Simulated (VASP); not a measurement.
# How thick must a slab of Ru(0001) be?, part 6 of 7

How many layers does a slab of Ru(0001) need before surface energy, work function and relaxation settle?

VASP 6.6.1; PBE; plane waves and PAW (Ru).

So far. Step 16 (Surface relaxation, layers 10): The run ended after 9 ionic steps, 0.077 eV below its first step, once the forces on the free atoms met EDIFFG = -0.01. Step 17 (The vacuum level, layers 10): The vacuum level lies 4.96 eV above the Fermi level at the upper face; both faces agree, as the slab has next to no dipole.

## (18) Relaxing the slab, layers 11

System of this step: Ru(0001). The cell holds 11 atoms: 11 Ru. Cell: a = 2.717 Å, b = 2.717 Å, c = 36.373 Å, α = 90.0°, β = 90.0°, γ = 60.0°. It derives from Ru. 11 layers of hcp Ru, cut at this functional's lattice. Vacuum lies along c.

Input file INCAR:

```
SYSTEM = Ru
PREC = Normal
ENCUT = 320
EDIFF = 1E-06
NELM = 120
ISMEAR = 1
SIGMA = 0.15
LREAL = .FALSE.
ALGO = Fast
GGA = PE
NBANDS = 55
LASPH = .TRUE.
LORBIT = 11
LWAVE = .FALSE.
LCHARG = .FALSE.
KPAR = 4
IBRION = 2
NSW = 50
ISIF = 2
EDIFFG = -0.01
POTIM = 0.4
MAXMIX = 40
```

Input file POSCAR:

```
Ru
1.0
    2.7165857857      0.0000000000      0.0000000000
    1.3582928928      2.3526323020      0.0000000000
    0.0000000000      0.0000000000     36.3725439710
Ru
11
Direct
    0.0000000000      0.0000000000      0.2061994900
    0.6666666700      0.6666666700      0.2649595900
    0.0000000000      0.0000000000      0.3237196900
    0.6666666700      0.6666666700      0.3824798000
    0.0000000000      0.0000000000      0.4412399000
    0.6666666700      0.6666666700      0.5000000000
    0.0000000000      0.0000000000      0.5587601000
    0.6666666700      0.6666666700      0.6175202000
    0.0000000000      0.0000000000      0.6762803100
    0.6666666700      0.6666666700      0.7350404100
    0.0000000000      0.0000000000      0.7938005100
```

Input file KPOINTS:

```
Automatic mesh
0
Gamma
15 15 1
0 0 0
```

The projector-augmented-wave data sets are Ru (PBE family, release 64).

Run with:

```
$ mpirun -np 4 vasp_std
```

The log of the run:

```text
[banner, memory and clock lines left out]
running    4 mpi-ranks, on    1 nodes
[...]
LDA part: xc-table for (Slater+PW92), standard interpolation
 POSCAR, INCAR and KPOINTS ok, starting setup
[...]
entering main loop
       N       E                     dE             d eps       ncg     rms          rms(c)
DAV:   1     0.416645580886E+03    0.41665E+03   -0.31427E+04  3034   0.995E+02
DAV:   2    -0.735808364387E+02   -0.49023E+03   -0.45867E+03  3310   0.259E+02
DAV:   3    -0.105406935463E+03   -0.31826E+02   -0.29877E+02  4518   0.561E+01
DAV:   4    -0.107162034199E+03   -0.17551E+01   -0.16764E+01  3948   0.119E+01
[...]
RMM:  36    -0.996528714131E+02   -0.30771E-05    0.23562E-07  1105   0.122E-03    0.107E-03
RMM:  37    -0.996528729558E+02   -0.15427E-05    0.27586E-07  1059   0.113E-03    0.782E-04
RMM:  38    -0.996528730691E+02   -0.11327E-06    0.27934E-07   856   0.961E-04
   1 F= -.99652873E+02 E0= -.99652389E+02  d E =-.996529E+02
[... from here on, the cycles between the ionic steps are left out ...]
   2 F= -.99710954E+02 E0= -.99709961E+02  d E =-.580810E-01
   3 F= -.99717644E+02 E0= -.99716487E+02  d E =-.647708E-01
   4 F= -.99720635E+02 E0= -.99719573E+02  d E =-.299075E-02
   5 F= -.99721494E+02 E0= -.99720515E+02  d E =-.384997E-02
   6 F= -.99721985E+02 E0= -.99720933E+02  d E =-.491168E-03
   7 F= -.99722121E+02 E0= -.99721008E+02  d E =-.626830E-03
   8 F= -.99722156E+02 E0= -.99721035E+02  d E =-.351969E-04
 trial-energy change:   -0.000035  1 .order   -0.000031   -0.000061   -0.000002
 step:   1.5242(harm=  1.5242)  dis= 0.00121  next Energy=   -99.722152 (dE=-0.313E-04)
 reached required accuracy - stopping structural energy minimisation
```

Run time: 5.3 min. Hardware: 4 MPI ranks of AMD EPYC 7R43, shared host; peak memory 0.87 GiB; 21 min of CPU time.

From OUTCAR (step 18):

```text
  Total       -3.9093548     -3.9093548     -0.7004247      0.0000000      0.0000000     -0.0000000
  in kB      -26.9441517    -26.9441517     -4.8274846      0.0000000      0.0000000     -0.0000000
  external PRESSURE =     -19.5719293 kB  Pullay stress =       0.0000000 kB

 POSITION                                       TOTAL-FORCE (eV/Angst)
 -----------------------------------------------------------------------------------
      0.00000      0.00000      7.55364         0.000000     -0.000000      0.005387
      2.71659      1.56842      9.60816        -0.000000      0.000000      0.001140
      1.35829      2.35263     11.74932         0.000000      0.000000      0.003490
      2.71659      1.56842     13.90769         0.000000      0.000000      0.002467
      1.35829      2.35263     16.04675         0.000000      0.000000      0.002659
      2.71659      1.56842     18.18627         0.000000      0.000000      0.000000
      1.35829      2.35263     20.32579         0.000000      0.000000     -0.002659
      2.71659      1.56842     22.46485         0.000000      0.000000     -0.002467
      1.35829      2.35263     24.62323         0.000000      0.000000     -0.003490
      2.71659      1.56842     26.76438        -0.000000      0.000000     -0.001140
      0.00000      0.00000     28.81890        -0.000000     -0.000000     -0.005387
 -----------------------------------------------------------------------------------
    total drift:                               -0.000003     -0.000002     -0.000000

  FREE ENERGIE OF THE ION-ELECTRON SYSTEM (eV)
  ---------------------------------------------------
  free  energy   TOTEN  =       -99.7221558251 eV

  energy  without entropy=      -99.7187946507  energy(sigma->0) =      -99.72103543

[... 1 part as in an earlier step ...]

[... 3 further parts left out ...]
[key lines of the parts left out:]
E-fermi :   6.3274
```

The run ended after 8 ionic steps, 0.069 eV below its first step, once the forces on the free atoms met EDIFFG = -0.01.

(Continued.)

[Lines on the potential files, build, host, timing and source positions are cut from VASP's logs without a mark.]

[Logs are printed without paths, hosts, clocks, repeated set-up lines and the standing remarks that a program may print on its own settings, such as how far it seeks lower states.]

[Hosts, paths, dates, database ids (printed as entryN), source tags and the programs' standing remarks are cut or masked in the printed files.]

[Runs that stopped without an error message from VASP are left out.]

[In band tables of VASP the shares of atoms and orbitals are scaled to a sum of 1 inside the atoms' spheres.]
